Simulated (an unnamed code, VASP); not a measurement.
# ZnSe (Stilleite): VASP beside the unnamed code, part 2 of 2

Wanted: the spread between two codes on one cell, functional and k mesh. The cell is taken from a series of runs on this material, whose earlier steps may have relaxed, scaled, displaced or heated it; both programs get it as it stands.

VASP 6.6.1 and the unnamed code.

So far: The structure; VASP: dielectric response, r2SCAN.

**3. The unnamed code: dielectric response, r2SCAN**

Level of this step: the unnamed code beside VASP: Kohn-Sham DFT, plane waves, r2SCAN (unnamed code).

The unnamed code runs on its default PAW (the set named soft_2) files.

The same cell, functional and mesh now go to the unnamed code, which takes its cutoff from its data sets.

File input.yaml:

```yaml
crystal:
  lattice:
    - [0.0, 2.8338, 2.8338]
    - [2.8338, 0.0, 2.8338]
    - [2.8338, 2.8338, 0.0]
  atoms:
    - { symbol: Se, position: [0.75, 0.75, 0.75] }
    - { symbol: Zn, position: [0.0, 0.0, 0.0] }
kpoints:
  mp_grid: { grid: [7, 7, 7] }
scf:
  occupations: { method: fixed }
hamiltonian:
  xc: r2scan
  pseudopotentials: { kind: paw }
dielectric: {}
```

Run with:

```console
> dft run input.yaml --threads 4 --pin off --max-ram 8192MiB --backend cpu --events-out ev --progress --plain --runs-dir out
```

Numbers of over 12 decimals in the logs are rounded to 6 here.

The log of the run:

```text
Engine: dft, aarch64-unknown-linux-gnu
Pseudopotentials: kind: paw
Pseudopotential: Se, paw, valence charge 16, recommended cutoff 500 eV (meta_gga), Se.paw
Pseudopotential: Zn, paw, valence charge 12, recommended cutoff 500 eV (meta_gga), Zn.paw
Functional definition: r2SCAN
  parameter k0 = 0.174
  parameter k1 = 0.065
  parameter a1 = 4.9479
  exchange = r2scan_x(k0 = k0, k1 = k1, a1 = a1)
  correlation = r2scan_c
Crystal: 2 atoms, lattice volume = 45.513 Å³
Basis set: ecut = 500 eV, 1139 PW (Γ), exchange–correlation on 120×120×120 points (64 copies of the dense FFT grid, shifted against one another)
Bands: 18, of which v1, the nominal top of the filled ones, is band 14 counted from 1 (13 counted from 0)
Symmetry: 24 space group operations
k-points: 64 of 343 (irreducible under 4 space group operations, time reversal used)
Non-local potential: Se, projectors of the file, l = 0: 2, l = 1: 2, l = 2: 3, l = 3: 1
Non-local potential: Zn, projectors of the file, l = 0: 2, l = 1: 2, l = 2: 3, l = 3: 1
PAW form: soft (Blöchl's): semilocal exchange-correlation on the pseudo side does not see the compensation charge
PAW frozen core: Se, regenerated for the run's functional (the file was generated under x = pbe(κ = 0.804, μ = 0.219515), c = pbe(β = 0.066725))
PAW frozen core: Zn, regenerated for the run's functional (the file was generated under x = pbe(κ = 0.804, μ = 0.219515), c = pbe(β = 0.066725))
PAW one-centre angular grid: Se, 590 points (default); XC on 160 Gauss nodes
PAW one-centre angular grid: Zn, 590 points (default); XC on 261 of its mesh's 2673 points in the sphere
Initial density: superposition of atomic densities (neutral atoms: chi_scale 0, normalization atom), corrected by the library's trained network
Initial wavefunctions: pseudopotential atomic-orbital guess
Functional: x = r2scan, c = r2scan; τ floored in thin density (d = 2e-4 eV/Å³)
SCF iter   1: F=—  HF=-8805.501215 eV  |F-HF|=—  |Δ(HF+E_count)|=         —  Δρ=1.41e-2  dr2=4.16e-2  dr2_τ=5.64e-3  ethr=1.77e-3  ⟨swp⟩=4.9  Hψ=5292  notcnv=0  defer=118
preconditioner: auto → none  [insulator: Δε(μ)=1.858 eV  Ē_g=12.729 eV  n_scr=14 (ndim 8)  ℏωp=23.4 eV  f_vac=0.116  ε∞_Penn≈4.4]
SCF iter   2: F=—  HF=-8805.501032 eV  |F-HF|=—  |Δ(HF+E_count)|=   1.83e-4  Δρ=3.21e-3  dr2=5.42e-3  dr2_τ=1.93e-4  ethr=1.49e-4  ⟨swp⟩=2.2  Hψ=2324  notcnv=0  defer=122
SCF iter   3: F=—  HF=-8805.497498 eV  |F-HF|=—  |Δ(HF+E_count)|=   3.53e-3  Δρ=2.70e-3  dr2=1.39e-3  dr2_τ=1.18e-5  ethr=1.93e-5  ⟨swp⟩=2.3  Hψ=1821  notcnv=0  defer=122
SCF iter   4: F=—  HF=-8805.497681 eV  |F-HF|=—  |Δ(HF+E_count)|=   1.83e-4  Δρ=5.42e-4  dr2=7.97e-5  dr2_τ=3.89e-6  ethr=4.96e-6  ⟨swp⟩=3.0  Hψ=2310  notcnv=0  defer=122
SCF iter   5: F=—  HF=-8805.497671 eV  |F-HF|=—  |Δ(HF+E_count)|=   1.01e-5  Δρ=4.13e-5  dr2=5.16e-7  dr2_τ=1.78e-8  ethr=2.85e-7  ⟨swp⟩=2.0  Hψ=2182  notcnv=0  defer=120
SCF iter   6: F=—  HF=-8805.497671 eV  |F-HF|=—  |Δ(HF+E_count)|=   8.35e-9  Δρ=3.50e-5  dr2=4.54e-7  dr2_τ=5.44e-9  ethr=1.84e-9  ⟨swp⟩=2.0  Hψ=2048  notcnv=0
SCF iter   7: F=—  HF=-8805.497671 eV  |F-HF|=—  |Δ(HF+E_count)|=   3.70e-8  Δρ=1.11e-5  dr2=4.21e-8  dr2_τ=1.30e-10  ethr=1.62e-9  ⟨swp⟩=2.0  Hψ=1294  notcnv=0
SCF iter   8: F=—  HF=-8805.497671 eV  |F-HF|=—  |Δ(HF+E_count)|=  7.13e-10  Δρ=1.78e-6  dr2=9.81e-10  dr2_τ=5.00e-12  ethr=1.50e-10  ⟨swp⟩=2.1  Hψ=1728  notcnv=0
SCF iter   9: F=-8805.497671 eV  HF=-8805.497671 eV  |F-HF|=3.64e-12  |Δ(HF+E_count)|=  1.24e-10  Δρ=1.43e-7  dr2=7.56e-12  dr2_τ=3.02e-14  ethr=1.00e-12  ⟨swp⟩=4.6  Hψ=4132  notcnv=0
SCF 1 converged in 9 iterations: F = -8805.497671 eV  dr2 = 7.56e-12
  greatest PAW one-centre occupation: 1.000 electrons in one spin orbital (limit 2), on the Se atom at site 0 (counted from 0), in its partial waves of l = 2
NSCF: frozen V_eff on 6 k-points
DFPT response loops at Γ: preconditioner auto → none (the input reference at scf.mixing.eps_inf says where Resta's filter doesn't serve); β = 0.50; Broyden in place of MSR1
── the response to a field inside a basis, on 8×8×8 k-points: an SCF that follows is theirs, and a resumed run solves both again ──
Bands: 15, of which v1, the nominal top of the filled ones, is band 14 counted from 1 (13 counted from 0)
k-points: 60 of 512 (irreducible under 6 space group operations, time reversal used)
Initial density: handed on by an earlier stage of this run
Initial wavefunctions: pseudopotential atomic-orbital guess (no wavefunctions were taken with the density)
Eigensolver: Dense (60 Hₖ)
SCF iter   1: F=—  HF=-8805.497154 eV  |F-HF|=—  |Δ(HF+E_count)|=         —  Δρ=9.72e-5  dr2=2.92e-6  dr2_τ=4.30e-7  ethr=1.00e-1
preconditioner: auto → none  [insulator: Δε(μ)=2.254 eV  Ē_g=10.092 eV  n_scr=14 (ndim 8)  ℏωp=23.4 eV  f_vac=0.117  ε∞_Penn≈6.4]
SCF iter   2: F=—  HF=-8805.497159 eV  |F-HF|=—  |Δ(HF+E_count)|=   5.17e-6  Δρ=7.45e-5  dr2=1.10e-6  dr2_τ=7.87e-8  ethr=1.04e-8
SCF iter   3: F=—  HF=-8805.497161 eV  |F-HF|=—  |Δ(HF+E_count)|=   1.41e-6  Δρ=2.11e-5  dr2=9.52e-8  dr2_τ=1.44e-8  ethr=3.93e-9
SCF iter   4: F=-8805.497161 eV  HF=-8805.497161 eV  |F-HF|=7.44e-9  |Δ(HF+E_count)|=   6.39e-7  Δρ=6.60e-6  dr2=6.22e-9  dr2_τ=1.02e-9  ethr=3.40e-10
SCF 1 converged in 4 iterations: F = -8805.497161 eV  dr2 = 6.22e-9
DFPT response loops at Γ: mixed as the last ones told, above
SCF converged after 9 iterations
Free energy (F): -8805.497671 eV
Harris-Foulkes:  -8805.497671 eV  (|F-HF|=3.64e-12)
Internal energy: -8805.497671 eV  (E = F + TS)
E sigma→0 (E₀):  -8805.497671 eV
Fermi energy:    6.466615 eV
--- Per-component energies (eV) ---
  E_band       = -399.712681
  E_kinetic    = 249.535421
  E_local      = -4397.905088  (includes V_loc(G=0)·N_el)
  E_nonlocal   = 22.956208
  E_hartree    = 2040.512221
  E_xc         = -222.211146
  E_vxc        = -159.256817  (∫ρ·V_xc dr)
  E_paw        = -3775.494820  (= ΣΔE_a)
  E_vpaw       = -204.142069  (= ΣTr[D̂ρ^β])
  E_aug_tail   = -0.000232  (compensation charges beyond the density's cutoff)
  E_vtau       = 8.075556  (kinetic-family band-sum trace: ∫τ·v_τ [+ j·A + Jᵃ·Aᵃ] dr)
  E_ewald      = -2720.942845
  E_core_change = -1.947389  (= ΣΔE_core)
  E_smearing   = -0.000000  (= −TS)
  E_closure    = -0.000000  (closes the sum)
  Σ components = -8805.497671   (vs F -8805.497671, Δ=0.00e0)
--- Band table (eV; the first three rows and the last of 64) ---
  k-point 0: bands = [... 10 lower, 0.1755, 6.4666, 6.4666, 6.4666, 8.3295, 12.7869, 12.7869, 12.7869]
  k-point 1: bands = [... 10 lower, 0.1741, 4.9583, 6.2716, 6.2716, 9.3872, 12.7515, 13.1126, 13.1126]
  k-point 2: bands = [... 10 lower, 0.1780, 2.9608, 5.8886, 5.8886, 9.7213, 13.4605, 13.4605, 13.9836]
  k-point 63: bands = [... 10 lower, 0.2792, 1.9853, 3.5333, 5.2705, 11.0415, 13.3442, 14.4793, 14.8012]
--- Dielectric response (ions clamped): 3 representative field directions + reference, inside a basis on a mesh of 512 k-points (Σ response iterations 15) ---
  ε∞ (high-frequency dielectric tensor):
        6.408286    -0.000000    -0.000000
       -0.000000     6.408286     0.000000
       -0.000000     0.000000     6.408286
  Born effective charges Z* (e; rows j = field, columns β = displacement):
    site 0:
        -2.05616   -0.00000   -0.00000
        -0.00000   -2.05616   -0.00000
        -0.00000   -0.00000   -2.05616
    site 1:
         2.05616    0.00000    0.00000
         0.00000    2.05616    0.00000
         0.00000    0.00000    2.05616
  Z* charge neutrality: 5.390e-4 e pre-enforcement
  solved inside a basis spanned on kpoints, on 8×8×8 k-points, its susceptibility summed on 12×12×12: ε∞ is read to err by 1.9e-2, Z* by 1.7e-2 e (field_mesh: kpoints solves on kpoints); Z* is corrected for what the basis lacks
```

Run time: 33 s. Hardware: 4 threads of Arm Neoverse V1, shared host; peak memory 0.87 GiB.

Reading the cycles: dr2 is the Hartree energy of the density residual (eV), the measure of convergence; HF is the Harris–Foulkes estimate of the energy, which meets the free energy F at convergence.

**4. Comparison**

Known differences besides the potentials themselves: VASP keeps PBE cores, the unnamed code makes them for the functional; fixed occupations in the unnamed code, narrow Gaussian smearing in VASP; VASP's response is taken on the typed mesh, the unnamed code refines its own for the field response alone; the data sets hold 28 valence electrons in the unnamed code (on its default PAW (the set named soft_2) files) and 18 in VASP; the cutoff is 500 eV in the unnamed code and 440 eV in VASP; VASP takes ε∞ from a finite field, the unnamed code from linear response. Total energies have different zeros and are not compared.

Both answers:

| quantity | unnamed code | VASP | difference |
| --- | --- | --- | --- |
| ε∞ xx | 6.41 | 6.28 | +1.97 % |
| ε∞ yy | 6.41 | 6.28 | +1.97 % |
| ε∞ zz | 6.41 | 6.28 | +1.97 % |

**5. Outcome**

```yaml
difference_in_eps_infinity_xx_dielectric_response_r2scan: 2.0 %
```

In words: The difference in ε∞ xx is 2.0 % (dielectric response, r2SCAN), within the 5 % picked in this series as the mark of a large difference. The data sets hold unlike numbers of valence electrons (28 in the unnamed code and 18 in VASP), so part of the differences comes from the potentials. Such differences can come from data sets, numerical settings and the points named under the comparisons, not from the functional's error against experiment.

**A check: the field's strength, and how tightly its response was converged**

The run discussed here is shown in an earlier part, not in this one.

The log of VASP's dielectric run of ZnSe at r2SCAN has this warning:

```text
 -----------------------------------------------------------------------------
|                                                                             |
|           W    W    AA    RRRRR   N    N  II  N    N   GGGG   !!!           |
|           W    W   A  A   R    R  NN   N  II  NN   N  G    G  !!!           |
|           W    W  A    A  R    R  N N  N  II  N N  N  G       !!!           |
|           W WW W  AAAAAA  RRRRR   N  N N  II  N  N N  G  GGG   !            |
|           WW  WW  A    A  R   R   N   NN  II  N   NN  G    G                |
|           W    W  A    A  R    R  N    N  II  N    N   GGGG   !!!           |
|                                                                             |
|     One or more components of EFIELD_PEAD are too large for comfort. In     |
|     all probability, you are too near to the onset of Zener tunneling.      |
|                                                                             |
|          e |E dot A_1| =  0.00000 > 1/10, E_g/N_1 =  0.02666                |
|          e |E dot A_2| =  0.02834 > 1/10, E_g/N_2 =  0.02666                |
|          e |E dot A_3| =  0.02834 > 1/10, E_g/N_3 =  0.02666                |
|                                                                             |
|     Possible SOLUTIONS:                                                     |
|      ) Choose a smaller electric field.                                     |
|      ) Use a less dense grid of k-points.                                   |
|                                                                             |
 -----------------------------------------------------------------------------
```

A finite field only has a stable state while its potential drop over the cells that the k mesh samples stays well below the gap. This field is past VASP's margin for that.

The rerun applies a weaker field. A weak field changes the energy so little that EDIFF has to be far tighter too. Changes to INCAR:

```diff
-EDIFF = 1E-08
+EDIFF = 1E-11
-NELM = 120
+NELM = 500
+EFIELD_PEAD = 0.002 0.002 0.002
```

VASP rounds the bands to 16 for these ranks. Before and after:

| run | field (eV/Å) | ε∞ xx |
| --- | --- | --- |
| first run | 0.01 | 6.285 |
| tighter thresholds | 0.01 | 6.288 |
| test | 0.004 | 6.288 |
| rerun | 0.002 | 6.287 |

The last two rows agree within 0.001 in ε∞, so these results are converged in this setting to about that. The warning on the field is gone from the rerun's log. The first run was on 2 MPI ranks of Intel Xeon 6975P-C (Granite Rapids), shared host. The new runs used another build of VASP 6.6.1, on 4 MPI ranks of AMD EPYC (Zen 4) in a virtual machine, shared host.

ε∞ xx goes from 6.285 to 6.287 (0.0 %). The other numbers above are still those of the first settings.

Beside the unnamed code, whose run is unchanged (differences are the unnamed code less VASP):

| quantity | unnamed code | VASP, first | VASP, rerun | difference, first | difference, rerun |
| --- | --- | --- | --- | --- | --- |
| ε∞ xx | 6.408 | 6.285 | 6.287 | +0.124 | +0.121 |

[Lines on the potential files, build, host, timing and source positions are cut from VASP's logs without a mark.]

[Logs are printed without paths, hosts, clocks, repeated set-up lines and the standing remarks that a program may print on its own settings, such as how far it seeks lower states.]

[Hosts, paths, dates, database ids (printed as entryN), source tags and the programs' standing remarks are cut or masked in the printed files.]
